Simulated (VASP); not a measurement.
A run of VASP 6.6.1 is set up as follows.

Contents of POSCAR:

```
PbS
1.0
    4.0896977911      0.0000000000      0.0000000000
   -2.0448488956      3.5417821809      0.0000000000
    0.0000000000      0.0000000000      3.7881670000
Pb S
1 1
Direct
    0.0000000000      0.0000000000      0.0000000000
    0.6666666667      0.3333333333      0.5000000000
```

File INCAR.step1:

```
SYSTEM = PbS
ALGO = Normal
EDIFF = 1E-8
ENCUT = 500
GGA = CA
ISMEAR = 0
LASPH = .TRUE.
LCHARG = .FALSE.
LREAL = .FALSE.
LWAVE = .TRUE.
NELM = 100
PREC = Accurate
SIGMA = 0.01
```

INCAR.step2

```
SYSTEM = PbS
ALGO = Exact
EDIFF = 1E-8
ENCUT = 500
GGA = CA
ISMEAR = 0
ISTART = 1
LASPH = .TRUE.
LCHARG = .FALSE.
LOPTICS = .TRUE.
LREAL = .FALSE.
LWAVE = .TRUE.
NBANDS = 91
NELM = 1
PREC = Accurate
SIGMA = 0.01
```

Contents of INCAR.step3:

```
SYSTEM = PbS
ALGO = EVGW0
EDIFF = 1E-8
ENCUT = 500
ENCUTGW = 100.0
GGA = CA
ISMEAR = 0
ISTART = 1
LASPH = .TRUE.
LCHARG = .FALSE.
LREAL = .FALSE.
LWAVE = .FALSE.
NBANDS = 91
NBANDSGW = 19
NELMGW = 1
NOMEGA = 48
PREC = Accurate
PRECFOCK = Fast
SIGMA = 0.01
```

KPOINTS

```
k-points
0
G
  3 3 3
  0 0 0
```

Potentials or basis: VASP PAW LDA potentials, release 64 (Pb_d_GW, S_GW).

Launch:

```sh
$ cat potpaw_LDA.64/Pb_d_GW/POTCAR potpaw_LDA.64/S_GW/POTCAR > POTCAR
$ cp INCAR.step1 INCAR
$ mpirun -np 1 vasp_std > vasp.out
$ cp INCAR.step2 INCAR
$ mpirun -np 1 vasp_std > vasp.out
$ cp INCAR.step3 INCAR
$ mpirun -np 1 vasp_std > vasp.out
```

Task: What does it give for the quasiparticle gap?

Result: 1.48 eV.

Task: Estimate the least direct quasiparticle gap.

Result: 2.68 eV.

Task: Estimate the band gap on the k mesh, mean-field level.

Result: 0.57 eV, indirect (least direct gap 1.60 eV).

Caveat: the k points lie up to 0.59 Å⁻¹ apart; screening cutoff and mesh are small and nothing is extrapolated, so the quasiparticle values aren't converged; spin-orbit coupling is left out, which moves the levels of the heavy elements. A k mesh can miss the band edges.

The VASP run behind this (2 atoms in its input) needed 2 min (wall time) on one MPI rank of Intel Xeon 6975P-C. The host was shared with other jobs, which can slow a run.

Refining the calculation:

The output of the VASP run above holds a warning:

```
Automatic setting of frequency mesh for GW failed. Frequency mesh
properly not suitable for determining QP energies. Consider
increasing number of kpoints.
```

The frequency grid, with NOMEGA = 48 and OMEGAMAX left to VASP, is too coarse for a Kohn–Sham gap of 0.57 eV. The warning speaks of k-points, but it appears when OMEGAMAX/NOMEGA is more than about half the Kohn–Sham gap, and a denser frequency grid ends it on the same k mesh.

So the calculation was run again with these lines in the INCAR, and nothing else changed:

```
NOMEGA = 128
OMEGAMAX = 30
```

The warning no longer appears. A third run, with NOMEGA = 224, tests whether that is enough.

|  | first run | second run | third run |
| --- | --- | --- | --- |
| quasiparticle gap (eV) | 1.48 | 0.80 | 0.79 |
| least direct quasiparticle gap (eV) | 2.68 | 1.92 | 1.91 |

The coarse grid made the gap 0.68 eV wider than the second run's. Refining further moves it by only 0.01 eV, so about 0.79 eV is the value to keep from these settings. The k mesh, the bands and the response cutoff are unchanged, so this says nothing about their convergence.

All runs used VASP 6.6.1, the later ones in a build with local bug fixes that don't change this comparison. The second took 120 s on one core of an Intel Xeon Platinum 8375C, on a shared host.
